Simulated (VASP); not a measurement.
Al2GaP3: relaxation of cell and atoms with PBE

The system is Al2GaP3.

```xyz
6
Lattice="3.3644 0.0000 0.0000 0.0000 3.3644 0.0000 0.0000 0.0000 11.7448" Properties=species:S:1:pos:R:3 pbc="T T T"
Al    0.0000    0.0000    0.2832
Al    1.6822    1.6822    5.7700
Ga    1.6822    1.6822    1.7803
P     0.0000    0.0000    7.6512
P     0.0000    0.0000    3.8684
P     1.6822    1.6822   10.0091
```

The cell was built by a generator and needn't be a form met in nature.

```yaml
Program: VASP 6.6.1
Task: relaxation of cell and atoms
Functional: PBE
Potentials_or_basis: VASP PAW PBE potentials, release 64 (Al, Ga_d, P)
Cutoff: 520 eV
k_mesh: 4 × 4 × 2
Occupations: gaussian, width 0.15 eV
Spin: no spin polarisation
Further_INCAR_settings: PREC = Normal; ALGO = Fast; EDIFF = 0.0001; IBRION = 2; EDIFFG = -0.08; NSW = 24; ISIF = 3
```

| Property | Result |
| --- | --- |
| Relaxed volume | 16.34 Å³/atom |
| Relaxed cell | a = 2.921 Å, b = 2.921 Å, c = 11.492 Å, α = 90.00°, β = 90.00°, γ = 90.00° |
| Space group after relaxing (to 0.05 Å) | P4mm (No. 99) |
| Energy gained by relaxing | 532.6 meV/atom |
| Ionic steps | 17 |
| Pressure after relaxing | 0.3 GPa |
| Largest force after relaxing | 0.061 eV/Å |

Forces on the atoms (eV/Å):
```
Al   0.000  0.000  0.018
Al   0.000  0.000  0.035
Ga   0.000  0.000 -0.041
P    0.000  0.000 -0.061
P    0.000  0.000 -0.010
P    0.000  0.000  0.059
```

Stress tensor (GPa, compression positive):
```
0.33 0.00 0.00
0.00 0.33 0.00
0.00 0.00 0.22
```

Step by step:
```tsv
step	energy change (eV)	largest force (eV/Å)	pressure (GPa)	volume (Å³)
1	0.0000	1.3458	-13.26	132.95
2	-2.2545	2.2283	-4.24	100.69
3	-2.3918	2.3781	1.58	93.40
4	-2.7741	1.4592	3.20	92.07
5	-2.9328	0.9362	6.03	90.61
6	-3.1366	0.4808	0.03	97.06
7	-3.1387	0.4579	-0.96	97.85
8	-3.1385	0.4782	-0.31	97.57
9	-3.1650	0.2772	-0.29	97.27
10	-3.1710	0.2227	-0.08	97.08
11	-3.1779	0.1016	0.20	96.90
12	-3.1847	0.1076	0.57	96.84
13	-3.1861	0.0611	0.62	96.74
14	-3.1919	0.0812	-0.14	97.73
15	-3.1922	0.0739	0.20	97.80
16	-3.1926	0.0810	-0.30	97.95
17	-3.1958	0.0611	0.30	98.05
```

Final structure:
```cif
data_structure
_symmetry_space_group_name_H-M 'P 1'
_symmetry_Int_Tables_number 1
_cell_length_a 2.9210
_cell_length_b 2.9210
_cell_length_c 11.4917
_cell_angle_alpha 90.000
_cell_angle_beta 90.000
_cell_angle_gamma 90.000
_cell_volume 98.05
loop_
_atom_site_label
_atom_site_type_symbol
_atom_site_fract_x
_atom_site_fract_y
_atom_site_fract_z
_atom_site_occupancy
Al1 Al 0.00000 0.00000 0.98393 1
Al2 Al 0.50000 0.50000 0.50071 1
Ga1 Ga 0.50000 0.50000 0.17763 1
P1 P 0.00000 0.00000 0.63354 1
P2 P 0.00000 0.00000 0.34580 1
P3 P 0.50000 0.50000 0.85839 1
```

Levels at points of the mesh, in eV from the Fermi level:
```csv
k point,band 13,band 14,band 15,band 16,band 17,band 18,band 19,band 20,band 21
"(0.00, 0.00, 0.00)",0.83,0.83,1.20,1.20,1.86,1.86,1.92,4.13,4.13
"(0.50, 0.00, 0.00)",-4.91,-3.66,-3.48,-0.50,0.29,1.47,1.95,2.74,2.94
"(0.50, 0.50, 0.00)",-4.19,-4.19,-2.75,-2.22,-1.87,-1.05,-0.84,-0.84,-0.13
"(0.00, 0.00, 0.50)",0.28,0.86,0.86,1.13,1.13,1.91,1.91,4.16,4.52
"(0.50, 0.00, 0.50)",-5.43,-2.63,-2.56,-1.84,-1.02,2.74,2.79,2.94,3.48
"(0.50, 0.50, 0.50)",-4.05,-4.05,-2.83,-2.06,-1.45,-1.22,-1.18,-1.12,-1.12
```

Wall time 2.3 min on 1 thread of Intel(R) Xeon(R) Platinum 8488C (Sapphire Rapids) (shared host), peak memory 0.2 GiB.

Caveat: the k mesh is coarse (spacing up to 0.47 Å⁻¹), so the values aren't converged; the volume moved by over 15 % at a fixed basis, so the end points are rough; the bands computed are all filled at some k points, so no gap is given.

Launch command:

```sh
cat potpaw_PBE.64/Al/POTCAR potpaw_PBE.64/Ga_d/POTCAR potpaw_PBE.64/P/POTCAR > POTCAR
mpirun -np 1 vasp_std > vasp.out
```

Refining the calculation:

There is a warning in the output of the VASP run above:

```
Your highest band is occupied at some k-points! Unless you are
performing a calculation for an insulator or semiconductor, without
unoccupied bands, you have included TOO FEW BANDS!! Please increase
the parameter NBANDS in file INCAR to ensure that the highest band
is unoccupied at all k-points. It is always recommended to include
a few unoccupied bands to accelerate the convergence of
molecular-dynamics runs (even for insulators or semiconductors),
since the presence of unoccupied bands improves wavefunction
prediction and helps to suppress 'band-crossings'.
```

With 21 bands the highest one wasn't always empty. A run without an empty band can't tell whether further states should be occupied, and if they should, its results are off.

The run was repeated with this line in the INCAR, and nothing else changed:

```
NBANDS = 30
```

The warning no longer appears.

|  | first run | second run |
| --- | --- | --- |
| relaxed volume per atom (Å³) | 16.34 | 16.19 |
| relaxed length of the first cell vector (Å) | 2.921 | 2.919 |

The relaxed cell differs a little between the runs, which may also reflect where each relaxation stopped.

Both runs used VASP 6.6.1, the later one in a build with local bug fixes that don't change this comparison. The second took 173 s on one core of an Intel Xeon Platinum 8375C, on a shared host.
